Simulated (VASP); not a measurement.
# Li3Ga2: melt and quench, part 3 of 9

Wanted: a disordered model of Li3Ga2 and its electronic states. The start is a cell from a database of measured crystal structures.

VASP 6.6.1; PBEsol; plane waves and PAW (Ga, Li).

So far. Step 2 (Relax the host): The run ended after 6 ionic steps, 0.021 eV below its first step, once forces and stress met EDIFFG = -0.02.

## 3. Molecular dynamics, ensemble rescale, TEBEG 2500 (continued)

From OUTCAR (step 3):

```text
 Found      8 irreducible k-points:

   k-points           NKPTS =      8   k-points in BZ     NKDIM =      8   number of bands    NBANDS=     57

   dimension x,y,z NGX =    40 NGY =   40 NGZ =   40
   dimension x,y,z NGXF=    80 NGYF=   80 NGZF=   80

   ENCUT  =  220.0 eV  16.17 Ry    4.02 a.u.  13.00 13.00 13.00*2*pi/ulx,y,z

   NELECT =      72.0000    total number of electrons

 E-fermi :   1.8195

 k-point     1 :       0.0000    0.0000    0.0000
  band No.  band energies     occupation
    ...
     35       1.5476      1.55894
     36       1.5935      1.48141
     37       1.9064      0.80099
     38       1.9369      0.73424
     39       2.0090      0.58656
     40       2.1747      0.32260
     41       2.5361      0.06935
     42       2.5897      0.05447
     43       2.6860      0.03519
     44       2.7957      0.02130
    ...

 k-point     2 :       0.5000    0.0000   -0.0000
  band No.  band energies     occupation
    ...
     34       1.4986      1.63211
     35       1.5297      1.58686
     36       1.6375      1.39906
     37       1.8052      1.03332
     38       2.0108      0.58301
     39       2.1318      0.38008
     40       2.4441      0.10437
     41       2.6194      0.04764
     42       2.7622      0.02483
     43       3.0553      0.00643
    ...

  Total       23.5285524     20.9172459     23.1067849      0.1343161     -8.6999629      1.3348209
  in kB       58.8539859     52.3221009     57.7989827      0.3359765    -21.7619632      3.3389021
  external PRESSURE =      56.3250232 kB  Pullay stress =       0.0000000 kB

  energy-cutoff  :      220.00
  volume of cell :      640.52
      direct lattice vectors                 reciprocal lattice vectors
     4.422049484  2.553071460  9.455665281     0.113069743  0.065280847  0.035252235
    -4.422049484  2.553071460  9.455665281    -0.113069743  0.065280847  0.035252235
     0.000000000 -5.106142920  9.455665281     0.000000000 -0.130561693  0.035252235

 POSITION                                       TOTAL-FORCE (eV/Angst)
 -----------------------------------------------------------------------------------
      0.13304     -0.47549      3.11938        -3.232891      4.859727     -2.774580
      3.02967     -0.64800     17.76654         0.509845      0.336419     -0.002930
     -2.99350      1.21419      7.77013         0.214462      0.750539     -0.000469
     -2.02853     -1.09719     11.43010        -1.203446     -0.120472      1.047165
     -1.07112      3.58436     16.92406        -1.557618     -0.403508     -1.512003
      2.08154     -2.05280     11.52020         1.048303      0.480442     -1.324249
      0.91019     -1.85143     21.12209         0.679509     -1.488254      1.405757
     -0.13107      0.11383     17.84379        -0.603176      0.420306     -1.924089
      0.73556      0.63407     11.26895         1.353946      1.379659      0.015232
     -0.96327     -2.61872     16.62806        -0.648296      0.817376     -0.755056
     -1.86340      1.19439     15.54869         0.327875     -0.159764      0.557536
     -1.56609      2.69999     11.82319        -0.693927      0.227766      0.093381
      1.80113      1.58340     15.80919        -0.551455     -0.495448     -0.308818
     -1.02735     -3.46472     11.31594        -1.640789      0.301627     -0.028947
     -0.28275      2.13612     21.44393         0.339956      0.513928     -1.578725
     -0.35501      0.43406     25.22932         0.159204      0.974722     -0.354686
      0.80672     -3.88165      9.97595        -0.390865     -0.283899      1.025637
      2.67961      0.83996     13.41557        -1.107514     -0.096357      0.464799
     -2.20047     -1.38780     14.21088        -0.154606      0.259974      0.422481
      1.82486      1.55916     18.18507         0.333249     -0.339792      0.901383
      1.72165     -3.70689     14.08986         0.917647     -0.586625      0.497389
      1.59488     -0.94306      8.70401         0.924515     -0.290459     -0.152547
     -1.44300     -1.47713     19.03073         0.572838     -0.614173      0.139128
      0.59119     -0.99533     14.89579        -0.152003      1.064265     -0.349969
     -0.23935      0.59664      8.43454        -0.274732      0.353073      0.059042
      0.39543     -2.44820     12.78102        -1.565598      0.472106      0.789463
     -0.82112      0.44085     13.04730        -0.127838     -0.798258     -0.219995
     -3.02241     -0.99231     17.43767        -0.044370      0.422415     -1.925247
      1.28904     -1.00326     23.67495         0.563334     -0.506384      0.408924
      0.88333     -1.92331     18.76852         0.171757     -0.673599     -0.088390
     -0.52535      2.70184     18.77531         0.106009     -1.664533      1.346534
     -0.54960      0.44330     22.76631        -0.360028     -1.117452      0.552939
     -0.27309      0.15862      5.60265        -0.220470     -0.029834      0.317886
     -0.21790     -0.91418     10.20165        -0.172601     -2.400753     -0.542022
     -3.11686      0.87767     10.39268         1.013696      0.876225      0.335488
     -3.13177      0.90632     13.19033         3.754661     -3.378476      2.507714
      2.95950      2.28676     10.01482        -0.067036     -0.871984     -0.046334
      1.22898     -2.06592     16.59911         1.458050     -0.672598     -0.050672
     -0.11983      2.15032     13.80530         0.511585      0.738431      0.840052
      0.26359     -0.03980     20.14960        -0.199622      1.750384      0.203238
 -----------------------------------------------------------------------------------
    total drift:                               -0.008437      0.006760     -0.008561

  FREE ENERGIE OF THE ION-ELECTRON SYSTEM (eV)
  ---------------------------------------------------
  free  energy   TOTEN  =       -95.6102036568 eV

  energy  without entropy=      -93.5707207124  energy(sigma->0) =      -94.59046218

[... 7 further parts left out ...]
```

The trajectory, sampled:

| time (fs) | T (K) | potential (meV/atom) |
| --- | --- | --- |
| 1.0 | 2500 | 0.0 |
| 11.0 | 2500 | 67.8 |
| 21.0 | 2500 | 207.0 |
| 31.0 | 2500 | 276.8 |
| 41.0 | 2500 | 296.2 |
| 51.0 | 2500 | 312.5 |
| 61.0 | 2500 | 349.1 |
| 71.0 | 2500 | 378.4 |
| 80.0 | 2532 | 372.6 |
| 90.0 | 2437 | 382.2 |
| 100.0 | 2559 | 382.3 |
| 110.0 | 2566 | 351.5 |
| 120.0 | 2370 | 377.2 |
| 130.0 | 2458 | 405.7 |
| 140.0 | 2518 | 396.4 |
| 150.0 | 2360 | 431.2 |

Mean square displacement at the end: Ga 1.1 Å², Li 2.5 Å².

Positions (Å) and forces (eV/Å) at 150.0 fs:

```xyz
40
Lattice="4.422 2.553 9.456 -4.422 2.553 9.456 0.000 -5.106 9.456" Properties=species:S:1:pos:R:3:forces:R:3 pbc="T T T"
Ga    0.133   -0.475    3.119   -3.233    4.860   -2.775
Ga    3.030   -0.648   17.767    0.510    0.336   -0.003
Ga   -2.994    1.214    7.770    0.214    0.751    0.000
Ga   -2.029   -1.097   11.430   -1.203   -0.120    1.047
Ga   -1.071    3.584   16.924   -1.558   -0.404   -1.512
Ga    2.082   -2.053   11.520    1.048    0.480   -1.324
Ga    0.910   -1.851   21.122    0.680   -1.488    1.406
Ga   -0.131    0.114   17.844   -0.603    0.420   -1.924
Ga    0.736    0.634   11.269    1.354    1.380    0.015
Ga   -0.963   -2.619   16.628   -0.648    0.817   -0.755
Ga   -1.863    1.194   15.549    0.328   -0.160    0.558
Ga   -1.566    2.700   11.823   -0.694    0.228    0.093
Ga    1.801    1.583   15.809   -0.551   -0.495   -0.309
Ga   -1.027   -3.465   11.316   -1.641    0.302   -0.029
Ga   -0.283    2.136   21.444    0.340    0.514   -1.579
Ga   -0.355    0.434   25.229    0.159    0.975   -0.355
Li    0.807   -3.882    9.976   -0.391   -0.284    1.026
Li    2.680    0.840   13.416   -1.108   -0.096    0.465
Li   -2.200   -1.388   14.211   -0.155    0.260    0.422
Li    1.825    1.559   18.185    0.333   -0.340    0.901
Li    1.722   -3.707   14.090    0.918   -0.587    0.497
Li    1.595   -0.943    8.704    0.925   -0.290   -0.153
Li   -1.443   -1.477   19.031    0.573   -0.614    0.139
Li    0.591   -0.995   14.896   -0.152    1.064   -0.350
Li   -0.239    0.597    8.435   -0.275    0.353    0.059
Li    0.395   -2.448   12.781   -1.566    0.472    0.789
Li   -0.821    0.441   13.047   -0.128   -0.798   -0.220
Li   -3.022   -0.992   17.438   -0.044    0.422   -1.925
Li    1.289   -1.003   23.675    0.563   -0.506    0.409
Li    0.883   -1.923   18.769    0.172   -0.674   -0.088
Li   -0.525    2.702   18.775    0.106   -1.665    1.347
Li   -0.550    0.443   22.766   -0.360   -1.117    0.553
Li   -0.273    0.159    5.603   -0.220   -0.030    0.318
Li   -0.218   -0.914   10.202   -0.173   -2.401   -0.542
Li   -3.117    0.878   10.393    1.014    0.876    0.335
Li   -3.132    0.906   13.190    3.755   -3.378    2.508
Li    2.959    2.287   10.015   -0.067   -0.872   -0.046
Li    1.229   -2.066   16.599    1.458   -0.673   -0.051
Li   -0.120    2.150   13.805    0.512    0.738    0.840
Li    0.264   -0.040   20.150   -0.200    1.750    0.203
```

This step gave:

```
electronic cycles                          : 615
electrons                                  : 72
mean temperature over the second half      : 2489 K
mean potential energy over the second half : -2.437 eV/atom
```

Second half of the stage. Table of pair distribution g(r) by r; read off at these points:

| r (Å) | Li-Li | Li-Ga | Ga-Ga |
| --- | --- | --- | --- |
| 0.04 | 0 | 0 | 0 |
| 0.30 | 0 | 0 | 0 |
| 0.64 | 0 | 0 | 0 |
| 0.90 | 0 | 0 | 0 |
| 1.16 | 0 | 0 | 0 |
| 1.41 | 0 | 0 | 0 |
| 1.76 | 0.018 | 0.013 | 0 |
| 2.01 | 0.348 | 0.241 | 0 |
| 2.27 | 0.979 | 1.33 | 0.687 |
| 2.44 | 1.59 | 1.99 | 0.737 |
| 2.61 | 1.57 | 2.25 | 1.75 |
| 2.87 | 1.34 | 2.11 | 1.19 |
| 3.13 | 1.08 | 1.22 | 0.475 |
| 3.39 | 0.664 | 1.02 | 0.523 |
| 3.56 | 0.876 | 0.728 | 0.242 |
| 3.73 | 0.711 | 0.783 | 0.976 |
| 3.99 | 0.722 | 0.859 | 0.847 |
| 4.24 | 0.99 | 0.65 | 1.05 |
| 4.41 | 1.25 | 0.734 | 1.34 |
| 4.59 | 1.12 | 1.03 | 0.924 |
| 4.84 | 1.18 | 1.33 | 1.23 |
| 5.10 | 1.06 | 1.21 | 1.12 |
| 5.36 | 1.15 | 1.10 | 1.22 |
| 5.70 | 0.952 | 0.875 | 0.726 |
| 5.96 | 0.908 | 0.861 | 0.854 |

Beyond half the shortest lattice vector, 4.4 Å, g(r) counts periodic images.

From every step, with the plain mean of all displacements taken off; figures from the saved frames alone differ a little. Mean square displacement against time:

| time (fs) | Ga (Å²) | Li (Å²) |
| --- | --- | --- |
| 5 | 0.002 | 0.0235 |
| 10 | 0.0079 | 0.0891 |
| 15 | 0.0186 | 0.187 |
| 20 | 0.0354 | 0.303 |
| 25 | 0.0595 | 0.422 |
| 30 | 0.0911 | 0.530 |
| 35 | 0.129 | 0.623 |
| 40 | 0.172 | 0.702 |
| 45 | 0.218 | 0.778 |
| 50 | 0.266 | 0.857 |
| 55 | 0.316 | 0.945 |
| 60 | 0.366 | 1.04 |
| 65 | 0.417 | 1.14 |
| 70 | 0.468 | 1.22 |
| 75 | 0.519 | 1.29 |
| 80 | 0.569 | 1.33 |
| 85 | 0.618 | 1.37 |
| 90 | 0.666 | 1.40 |
| 95 | 0.715 | 1.42 |
| 100 | 0.765 | 1.43 |
| 105 | 0.814 | 1.45 |
| 110 | 0.862 | 1.48 |
| 115 | 0.909 | 1.53 |
| 120 | 0.957 | 1.60 |
| 125 | 1.01 | 1.68 |
| 130 | 1.06 | 1.77 |
| 135 | 1.11 | 1.88 |
| 140 | 1.16 | 1.99 |
| 145 | 1.21 | 2.11 |

Measured cost of this study's runs, whether or not they are used above (VASP, PBEsol, Li3Ga2), all on 4 MPI ranks of AMD EPYC 9R45 (Zen 5), shared host:

| run | atoms | k-mesh | cutoff | wall time |
| --- | --- | --- | --- | --- |
| cell relaxation | 5 | 5×5×5 | 350 eV | 9.6 s |
| dynamics of 150 steps | 40 | 2×2×2 | 220 eV | 10 min |
| dynamics of 180 steps | 40 | 2×2×2 | 220 eV | 13 min |
| dynamics of 72 steps | 40 | 2×2×2 | 220 eV | 4.5 min |
| relaxation of atoms | 40 | 2×2×2 | 300 eV | 8 min |
| SCF and DOS | 40 | 2×2×2 | 300 eV | 25 s |

Unfinished runs aren't counted, among them the first leg of a relaxation that had to be continued: 10 min for Li3Ga2.

## Rerun: the k mesh of a metal's dynamics

The dynamics of Li3Ga2 at PBEsol with SIGMA = 0.2154 has a 2×2×2 mesh on 40 atoms. A supercell needs fewer k points than a small cell, but a metal's forces depend on its Fermi surface, which so few points may not resolve. VASP doesn't warn of that. Single points on the positions of the run's POSCAR and of its CONTCAR, with a tighter EDIFF, measure it:

| k mesh | r.m.s. force error at CONTCAR (meV/Å) | energy at CONTCAR less that at POSCAR (meV/atom) | wall time |
| --- | --- | --- | --- |
| 2×2×2 | 30.3 | 431.2 | 58 s on 4 ranks, 2 runs |
| 3×3×3 | 7.8 | 439.4 | 79 s on 4 ranks, 2 runs |
| 4×4×4 | 2.6 | 441.2 | 5.1 min on 4 ranks, 2 runs |
| 5×5×5 | 0.6 | 441.1 | 7.3 min on 4 ranks, 2 runs |
| 6×6×6 | reference | 440.9 | 7.6 min on 4 ranks, 2 runs |

On the first mesh the force components are off by 30 meV/Å (2.7 % of the r.m.s. force), and the energy difference by 9.8 meV/atom. On 4×4×4 those errors are 2.6 meV/Å (0.24 % of the r.m.s. force) and 0.3 meV/atom.

Below, "first run" is the dynamics of Li3Ga2 at PBEsol with SIGMA = 0.2154. The rerun repeats the dynamics from the same start on the 4×4×4 mesh. Changes from the first run's INCAR to the rerun's:

```diff
+KPAR = 4
```

The rerun's KPOINTS:

```
Automatic mesh
0
Gamma
4 4 4
0 0 0
```

KPAR sets how the ranks divide the work, and VASP may round the number of bands up to suit it. The runs side by side (means are over each run's second half):

| run | k mesh | mean temperature (K) | mean potential energy above the first step (meV/atom) | wall time |
| --- | --- | --- | --- | --- |
| first run | 2×2×2 | 2489 | 384.4 | 10 min on 4 ranks |
| the same again | 2×2×2 | 2489 | 384.4 | 19 min on 4 ranks |
| rerun | 4×4×4 | 2488 | 387.9 | 22 min on 16 ranks |

The first run was on 4 MPI ranks of AMD EPYC 9R45 (Zen 5), shared host. The later ones used another build of VASP 6.6.1, on AMD EPYC (Zen 3 and Zen 4) in virtual machines on shared hosts, so their times compare only roughly.

The mean temperature goes from 2489 to 2488 K and the mean potential energy above the first step goes from 384.4 to 387.9 meV/atom. Values from runs this short scatter by chance, so the single points are the cleaner test. An error of the size that they show can bias averages and structure, though runs this short can't measure by how much. Later steps weren't repeated from the new trajectory.

(Part 3 of 9 ends here.)

[Lines on the potential files, build, host, timing and source positions are cut from VASP's logs without a mark.]

[Logs are printed without paths, hosts, clocks, repeated set-up lines and the standing remarks that a program may print on its own settings, such as how far it seeks lower states.]

[Hosts, paths, dates, database ids (printed as entryN), source tags and the programs' standing remarks are cut or masked in the printed files.]

[Runs that stopped without an error message from VASP are left out.]
